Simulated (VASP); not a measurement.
# GaP: how numerical settings change the zone-centre modes, part 2 of 2

How far do the zone-centre frequencies of GaP depend on the numerical settings? The starting structure is a measured crystal structure from the Crystallography Open Database.

VASP 6.6.1.

Results so far: reference T2 364.7 cm⁻¹.

## (3) Modes with a 4×4×4 mesh

Level of this step: LDA; plane waves and PAW (Ga_d, P) (VASP).

Against step 2 the input has a 4×4×4 mesh.

INCAR reads:

```
SYSTEM = GaP
PREC = Accurate
ENCUT = 450
EDIFF = 1E-08
NELM = 100
ISMEAR = 0
SIGMA = 0.03
LREAL = .FALSE.
ALGO = Normal
GGA = CA
LORBIT = 11
LWAVE = .FALSE.
LCHARG = .FALSE.
KPAR = 2
IBRION = 8
LEPSILON = .TRUE.
ISIF = 2
```

POSCAR reads:

```
GaP
1.0
    0.0000000000      2.6962074752      2.6962074752
    2.6962074752      0.0000000000      2.6962074752
    2.6962074752      2.6962074752      0.0000000000
Ga P
1 1
Direct
    0.0000000000      0.0000000000      0.0000000000
    0.7500000000      0.7500000000      0.7500000000
```

KPOINTS reads:

```
Automatic mesh
0
Gamma
4 4 4
0 0 0
```

The projector-augmented-wave data sets are Ga_d and P (LDA family, release 64).

Started as:

```
$ mpirun -np 2 vasp_std
```

The log of the run:

```text
[... set-up lines as in an earlier step ...]
 entering main loop
       N       E                     dE             d eps       ncg     rms          rms(c)
DAV:   1     0.734339108648E+02    0.73434E+02   -0.84921E+03   216   0.184E+03
DAV:   2    -0.540453123634E+01   -0.78838E+02   -0.76437E+02   233   0.314E+02
DAV:   3    -0.105704379509E+02   -0.51659E+01   -0.50847E+01   253   0.687E+01
DAV:   4    -0.106636122944E+02   -0.93174E-01   -0.93154E-01   246   0.101E+01
[...]
DAV:  12    -0.102956752868E+02    0.17914E-06   -0.78892E-07   280   0.127E-02    0.385E-03
DAV:  13    -0.102956752937E+02   -0.69595E-08   -0.10653E-07   233   0.321E-03    0.612E-04
DAV:  14    -0.102956752926E+02    0.11664E-08   -0.44305E-09   134   0.115E-03
   1 F= -.10295675E+02 E0= -.10295675E+02  d E =-.732089E-12
 Linear response reoptimize wavefunctions to high precision
DAV:   1    -0.102956752927E+02   -0.14097E-09   -0.14571E-09   169   0.401E-04
DAV:   2    -0.102956752929E+02   -0.18417E-09   -0.17140E-10   119   0.133E-04
[...]
RMM:  16    -0.165254025950E+00   -0.73249E-07   -0.23865E-06   693   0.772E-06    0.889E-08
 first order change of Fermi-energy   0.52385E-04
 force on displaced ion       1 direction 1 : -10.645   0.000   0.000
 Born effective charge ion    1 direction 1 :   1.818   0.000   0.000
 Linear response progress:
  Degree of freedom:   2/  2
       N       E                     dE             d eps       ncg     rms          rms(c)
RMM:   1    -0.499322421195E-01   -0.49932E-01    0.15820E-02   994   0.211E+00
RMM:   2    -0.477208776445E-01    0.22114E-02   -0.68887E-03   815   0.610E-01    0.126E-01
RMM:   3    -0.477571243156E-01   -0.36247E-04   -0.69569E-04   890   0.186E-01    0.617E-02
RMM:   4    -0.480431537919E-01   -0.28603E-03   -0.21440E-04   874   0.835E-02    0.119E-02
[...]
RMM:  11    -0.480250676034E-01   -0.38032E-07    0.29348E-08   938   0.484E-05    0.107E-05
RMM:  12    -0.480250447558E-01    0.22848E-07    0.11536E-08   894   0.174E-05    0.185E-06
RMM:  13    -0.480250435191E-01    0.12368E-08    0.77279E-09   803   0.648E-06    0.113E-06
 first order change of Fermi-energy   0.54839E-04
 force on displaced ion       2 direction 1 : -10.633   0.000   0.000
 Born effective charge ion    2 direction 1 :  -3.966   0.000   0.000
 Born effective charges drift removed
 Linear response finished
```

It took 34 s on 2 MPI ranks of Intel Xeon 6975P-C (Granite Rapids), shared host; peak memory 0.32 GiB; 65 s of CPU time.

From OUTCAR (step 3):

```text
  Total        0.1074012      0.1074012      0.1074012     -0.0000000     -0.0000000      0.0000000
  in kB        4.3896483      4.3896483      4.3896483     -0.0000000     -0.0000000      0.0000000
  external PRESSURE =       4.3896483 kB  Pullay stress =       0.0000000 kB

 MACROSCOPIC STATIC DIELECTRIC TENSOR (including local field effects in DFT)
 ------------------------------------------------------
          20.010740    -0.000000    -0.000000
          -0.000000    20.010740    -0.000000
           0.000000     0.000000    20.010740
 ------------------------------------------------------

 MACROSCOPIC STATIC DIELECTRIC TENSOR IONIC CONTRIBUTION
 ------------------------------------------------------
           3.636628    -0.000000    -0.000000
          -0.000000     3.636628    -0.000000
          -0.000000    -0.000000     3.636628
 ------------------------------------------------------

[... 2 parts as in an earlier step ...]

[... 1 further part left out ...]
```

With a 4×4×4 mesh the mode is T2 367.2 cm⁻¹, +2.5 cm⁻¹ from the reference.

## (4) Modes with a cutoff of 280 eV

Against step 2 the input has ENCUT = 280.

Edit INCAR of step 3 so:

```diff
@@ -2,3 +2,3 @@
 PREC = Accurate
-ENCUT = 450
+ENCUT = 280
 EDIFF = 1E-08
```

POSCAR is that of step 3.

KPOINTS reads:

```
Automatic mesh
0
Gamma
8 8 8
0 0 0
```

Started as:

```
$ mpirun -np 2 vasp_std
```

The log of the run:

```text
[... set-up lines as in an earlier step ...]
 entering main loop
       N       E                     dE             d eps       ncg     rms          rms(c)
DAV:   1     0.602867552325E+02    0.60287E+02   -0.70690E+03   770   0.146E+03
DAV:   2    -0.678035821248E+01   -0.67067E+02   -0.64624E+02   859   0.255E+02
DAV:   3    -0.107157869924E+02   -0.39354E+01   -0.39242E+01   924   0.599E+01
DAV:   4    -0.107760809044E+02   -0.60294E-01   -0.60276E-01   943   0.791E+00
[...]
DAV:  12    -0.104440522767E+02    0.20917E-06   -0.80691E-07  1013   0.132E-02    0.361E-03
DAV:  13    -0.104440522838E+02   -0.71068E-08   -0.10883E-07   894   0.301E-03    0.449E-04
DAV:  14    -0.104440522831E+02    0.66666E-09   -0.48140E-09   507   0.123E-03
   1 F= -.10444052E+02 E0= -.10444052E+02  d E =-.571659E-18
 Linear response reoptimize wavefunctions to high precision
DAV:   1    -0.104440522827E+02    0.41291E-09   -0.14510E-09   665   0.415E-04
DAV:   2    -0.104440522828E+02   -0.74579E-10   -0.18746E-10   427   0.133E-04
 Linear response G [H, r] |phi>, progress :
  Direction:   1
[...]
RMM:  16    -0.165244121881E+00   -0.47450E-07   -0.37124E-07  3550   0.632E-06    0.585E-08
 first order change of Fermi-energy  -0.50460E-03
 force on displaced ion       1 direction 1 : -10.480  -0.000  -0.000
 Born effective charge ion    1 direction 1 :   2.054   0.000   0.000
 Linear response progress:
  Degree of freedom:   2/  2
       N       E                     dE             d eps       ncg     rms          rms(c)
RMM:   1    -0.507006434471E-01   -0.50701E-01    0.62679E-03  5458   0.206E+00
RMM:   2    -0.473123609048E-01    0.33883E-02   -0.67915E-03  4340   0.599E-01    0.126E-01
RMM:   3    -0.473511235139E-01   -0.38763E-04   -0.56020E-04  4812   0.186E-01    0.602E-02
RMM:   4    -0.476188711728E-01   -0.26775E-03   -0.12416E-04  4728   0.766E-02    0.115E-02
[...]
RMM:  13    -0.476108385285E-01   -0.10567E-07    0.12594E-09  4392   0.763E-06    0.498E-07
RMM:  14    -0.476108575857E-01   -0.19057E-07    0.33336E-10  2352   0.325E-06    0.340E-07
RMM:  15    -0.476108574240E-01    0.16171E-09   -0.57672E-10  1878   0.181E-06    0.761E-08
 first order change of Fermi-energy   0.83336E-03
 force on displaced ion       2 direction 1 : -10.492  -0.000  -0.000
 Born effective charge ion    2 direction 1 :  -2.182   0.000   0.000
 Born effective charges drift removed
 Linear response finished
```

Wall time 75 s (2 MPI ranks); peak memory 0.34 GiB.

OUTCAR, selected parts (step 4):

```text
  Total       -0.1735381     -0.1735381     -0.1735381      0.0000000     -0.0000000      0.0000000
  in kB       -7.0927626     -7.0927626     -7.0927626      0.0000000     -0.0000000      0.0000000
  external PRESSURE =      -7.0927626 kB  Pullay stress =       0.0000000 kB

 POSITION                                       TOTAL-FORCE (eV/Angst)
 -----------------------------------------------------------------------------------
      0.00000      0.00000      0.00000        -0.000000      0.000000     -0.000000
      4.04431      4.04431      4.04431         0.000000     -0.000000      0.000000
 -----------------------------------------------------------------------------------
    total drift:                               -0.000001     -0.000001     -0.000001

 MACROSCOPIC STATIC DIELECTRIC TENSOR (including local field effects in DFT)
 ------------------------------------------------------
          11.453395     0.000000     0.000000
           0.000000    11.453395    -0.000000
           0.000000     0.000000    11.453395
 ------------------------------------------------------

 MACROSCOPIC STATIC DIELECTRIC TENSOR IONIC CONTRIBUTION
 ------------------------------------------------------
           1.980647     0.000000     0.000000
           0.000000     1.980647     0.000000
           0.000000     0.000000     1.980647
 ------------------------------------------------------

[... 1 part as in an earlier step ...]

[... 1 further part left out ...]
```

With a cutoff of 280 eV the mode is T2 364.7 cm⁻¹, as with the reference.

## (5) Modes with a 10×10×10 mesh

Against step 2 the input has a 10×10×10 mesh.

Edit INCAR of step 4 so:

```diff
@@ -2,3 +2,3 @@
 PREC = Accurate
-ENCUT = 280
+ENCUT = 450
 EDIFF = 1E-08
```

POSCAR is that of step 4.

KPOINTS reads:

```
Automatic mesh
0
Gamma
10 10 10
0 0 0
```

Started as:

```
$ mpirun -np 2 vasp_std
```

The log of the run:

```text
[... set-up lines as in an earlier step ...]
 entering main loop
       N       E                     dE             d eps       ncg     rms          rms(c)
DAV:   1     0.722076396819E+02    0.72208E+02   -0.88218E+03  1270   0.186E+03
DAV:   2    -0.542608562818E+01   -0.77634E+02   -0.74831E+02  1337   0.300E+02
DAV:   3    -0.106922122753E+02   -0.52661E+01   -0.52380E+01  1552   0.705E+01
DAV:   4    -0.107834090375E+02   -0.91197E-01   -0.91152E-01  1501   0.999E+00
[...]
DAV:  12    -0.104526441958E+02    0.20081E-06   -0.75497E-07  1604   0.127E-02    0.372E-03
DAV:  13    -0.104526442000E+02   -0.42264E-08   -0.12053E-07  1487   0.340E-03    0.575E-04
DAV:  14    -0.104526441986E+02    0.14234E-08   -0.58684E-09   821   0.131E-03
   1 F= -.10452644E+02 E0= -.10452644E+02  d E =-.215892E-16
 Linear response reoptimize wavefunctions to high precision
DAV:   1    -0.104526441988E+02   -0.22646E-09   -0.16906E-09  1079   0.453E-04
DAV:   2    -0.104526441989E+02   -0.67303E-10   -0.22075E-10   661   0.152E-04
 Linear response G [H, r] |phi>, progress :
  Direction:   1
[...]
RMM:  18    -0.165305317198E+00   -0.46723E-07   -0.14715E-07  5356   0.327E-06    0.357E-08
 first order change of Fermi-energy   0.25918E-04
 force on displaced ion       1 direction 1 : -10.493   0.000   0.000
 Born effective charge ion    1 direction 1 :   2.058   0.000   0.000
 Linear response progress:
  Degree of freedom:   2/  2
       N       E                     dE             d eps       ncg     rms          rms(c)
RMM:   1    -0.507832767761E-01   -0.50783E-01    0.54937E-03  9847   0.210E+00
RMM:   2    -0.473389865414E-01    0.34443E-02   -0.70804E-03  7793   0.638E-01    0.123E-01
RMM:   3    -0.473749372108E-01   -0.35951E-04   -0.59383E-04  8729   0.201E-01    0.595E-02
RMM:   4    -0.476475371001E-01   -0.27260E-03   -0.12663E-04  8450   0.813E-02    0.116E-02
[...]
RMM:  10    -0.476375184981E-01    0.25670E-06    0.15903E-08  8575   0.164E-04    0.117E-05
RMM:  11    -0.476375995242E-01   -0.81026E-07    0.63976E-09  8764   0.621E-05    0.491E-06
RMM:  12    -0.476376044991E-01   -0.49749E-08    0.43233E-09  8899   0.246E-05    0.983E-07
 first order change of Fermi-energy   0.11263E-03
 force on displaced ion       2 direction 1 : -10.482   0.000   0.000
 Born effective charge ion    2 direction 1 :  -2.099   0.000   0.000
 Born effective charges drift removed
 Linear response finished
```

Run time: 4.2 min. Hardware: 2 MPI ranks; peak memory 0.61 GiB; 8.4 min of CPU time.

From OUTCAR (step 5):

```text
  Total       -0.0053574     -0.0053574     -0.0053574     -0.0000000     -0.0000000     -0.0000000
  in kB       -0.2189637     -0.2189637     -0.2189637     -0.0000000     -0.0000000     -0.0000000
  external PRESSURE =      -0.2189637 kB  Pullay stress =       0.0000000 kB

 POSITION                                       TOTAL-FORCE (eV/Angst)
 -----------------------------------------------------------------------------------
      0.00000      0.00000      0.00000        -0.000000     -0.000000     -0.000000
      4.04431      4.04431      4.04431         0.000000      0.000000      0.000000
 -----------------------------------------------------------------------------------
    total drift:                               -0.000000     -0.000000     -0.000000

 MACROSCOPIC STATIC DIELECTRIC TENSOR (including local field effects in DFT)
 ------------------------------------------------------
          10.885900    -0.000000     0.000000
           0.000000    10.885900    -0.000000
          -0.000000    -0.000000    10.885900
 ------------------------------------------------------

 MACROSCOPIC STATIC DIELECTRIC TENSOR IONIC CONTRIBUTION
 ------------------------------------------------------
           1.906371     0.000000     0.000000
           0.000000     1.906371     0.000000
           0.000000     0.000000     1.906371
 ------------------------------------------------------

[... 1 part as in an earlier step ...]

[... 1 further part left out ...]
```

With a 10×10×10 mesh the mode is T2 364.6 cm⁻¹, -0.1 cm⁻¹ from the reference.

## (6) Modes with finite displacements

Against step 2 the input has IBRION = 6, NFREE = 2, POTIM = 0.015 and no LEPSILON (also changed: NSW).

Edit INCAR of step 5 so:

```diff
@@ -14,4 +14,6 @@
 KPAR = 2
-IBRION = 8
-LEPSILON = .TRUE.
+IBRION = 6
+NFREE = 2
+POTIM = 0.015
+NSW = 1
 ISIF = 2
```

POSCAR is that of step 5.

KPOINTS reads:

```
Automatic mesh
0
Gamma
8 8 8
0 0 0
```

Started as:

```
$ mpirun -np 2 vasp_std
```

The log of the run:

```text
[... set-up lines as in an earlier step ...]
 entering main loop
       N       E                     dE             d eps       ncg     rms          rms(c)
[... 14 cycles as in an earlier step ...]
   1 F= -.10450296E+02 E0= -.10450296E+02  d E =-.242047E-17
[...]
2 F= -.10449114E+02 E0= -.10449114E+02  d E =-.461616E-12
[...]
3 F= -.10449114E+02 E0= -.10449114E+02  d E =-.463347E-12
[...]
4 F= -.10449116E+02 E0= -.10449116E+02  d E =-.465454E-12
[...]
5 F= -.10449116E+02 E0= -.10449116E+02  d E =-.465094E-12
 Finite differences progress:
  Degree of freedom:   2/  2
  Displacement:        2/  2
  Total:               4/  4
```

Wall time 53 s (2 MPI ranks); peak memory 0.37 GiB; 1.7 min of CPU time.

From OUTCAR (step 6):

```text
  Total       -0.0050784     -0.0023324     -0.0023324      0.0000000     -0.1211708      0.0000000
  in kB       -0.2075614     -0.0953303     -0.0953303      0.0000000     -4.9524329      0.0000000
  external PRESSURE =      -0.1327407 kB  Pullay stress =       0.0000000 kB

 POSITION                                       TOTAL-FORCE (eV/Angst)
 -----------------------------------------------------------------------------------
      0.00000      0.00000      0.00000        -0.157257      0.000000      0.000000
      4.02931      4.04431      4.04431         0.157257      0.000000      0.000000
 -----------------------------------------------------------------------------------
    total drift:                               -0.000108     -0.000001     -0.000001

  FREE ENERGIE OF THE ION-ELECTRON SYSTEM (eV)
  ---------------------------------------------------
  free  energy   TOTEN  =       -10.4491162795 eV

  energy  without entropy=      -10.4491162795  energy(sigma->0) =      -10.44911628

[... 2 parts as in an earlier step ...]

[... 1 further part left out ...]
[key lines of the parts left out:]
E-fermi :   5.0160
```

The last energy, forces and stress in OUTCAR belong to the last displaced cell, not to that of POSCAR.

With finite displacements the mode is T2 364.6 cm⁻¹, -0.1 cm⁻¹ from the reference.

## (7) Comparison

```
                 run     T2                method  core minutes
           reference  364.7   perturbation theory          3.93
        a 4×4×4 mesh  367.2   perturbation theory          1.13
  a cutoff of 280 eV  364.7   perturbation theory           2.5
     a 10×10×10 mesh  364.6   perturbation theory          8.44
finite displacements  364.6  finite displacements          1.77
```

Modes are in cm⁻¹, degenerate ones as one, matched between runs by symmetry and order. A number in brackets counts the listed modes of one symmetry from the lowest. The symmetry labels come from an automatic analysis and can be wrong where levels nearly coincide. Core minutes are wall time times ranks of the run shown, on a shared host.

## (8) Outcome

| Property | Result |
| --- | --- |
| T2, reference | 364.7 cm⁻¹ |
| T2, a 4×4×4 mesh | 367.2 cm⁻¹ |
| T2, a cutoff of 280 eV | 364.7 cm⁻¹ |
| T2, a 10×10×10 mesh | 364.6 cm⁻¹ |
| T2, finite displacements | 364.6 cm⁻¹ |

The largest change comes with a 4×4×4 mesh: +2.5 cm⁻¹ in T2. On finer settings the modes change by up to -0.1 cm⁻¹ in T2 with a 10×10×10 mesh. Other changes move the modes by more: +2.5 cm⁻¹ in T2 with a 4×4×4 mesh. The dielectric constants and Born charges in the logs aren't compared here; at a small gap they can be far off, and in a run without a gap they mean nothing. The frequencies are harmonic, and the splitting of polar modes by their long-range field is left out. Further runs on this material are not shown.

## Correction: too coarse a k mesh for the dielectric tensor

The dielectric tensor of the phonon run in step 3 comes from a 4×4×4 mesh. It converges far more slowly with the k mesh than the energy does, because the transitions with the least energy weigh most and often lie in a small part of the zone. VASP doesn't warn of that, so only denser meshes can show it.

The rerun has a denser mesh (without the modes, to save time). Changes to INCAR:

```diff
-IBRION = 8
```

KPOINTS:

```
Automatic mesh
0
Gamma
16 16 16
0 0 0
```

VASP rounds the bands to 16 for these ranks. Before and after:

| run | k mesh | ε∞ xx | wall time |
| --- | --- | --- | --- |
| first run | 4×4×4 | 20.011 | 34 s |
| the same again | 4×4×4 | 20.011 | 15 s |
| test | 6×6×6 | 13.296 | 18 s |
| test | 8×8×8 | 11.470 | 30 s |
| test | 12×12×12 | 10.686 | 79 s |
| rerun | 16×16×16 | 10.590 | 2.6 min |

The last two rows agree within 0.097 in ε∞, so these results are converged in this setting to about that. The first run was on 2 MPI ranks of Intel Xeon 6975P-C (Granite Rapids), shared host. The new runs used another build of VASP 6.6.1, on 8 MPI ranks of AMD EPYC (Zen 3) in a virtual machine, shared host.

The same test was made on these other runs of the study:

| run | quantity | first | rerun | wall time, on various hosts |
| --- | --- | --- | --- | --- |
| LDA phonon run, 8×8×8 mesh (step 4), rerun on 16×16×16 | ε∞ xx | 11.453 | 10.575 | 75 s (2 ranks) → 2.2 min (4 ranks) |
| LDA phonon run, 10×10×10 mesh (step 5), rerun on 20×20×20 | ε∞ xx | 10.886 | 10.576 | 4.2 min (2 ranks) → 7.7 min (8 ranks) |

ε∞ xx goes from 20.011 to 10.590 (-47.1 %). These values supersede the first ones. Other numbers and conclusions that rest on the first run may be off too.

[Lines on the potential files, build, host, timing and source positions are cut from VASP's logs without a mark.]

[Logs are printed without paths, hosts, clocks, repeated set-up lines and the standing remarks that a program may print on its own settings, such as how far it seeks lower states.]

[Hosts, paths, dates, database ids (printed as entryN), source tags and the programs' standing remarks are cut or masked in the printed files.]
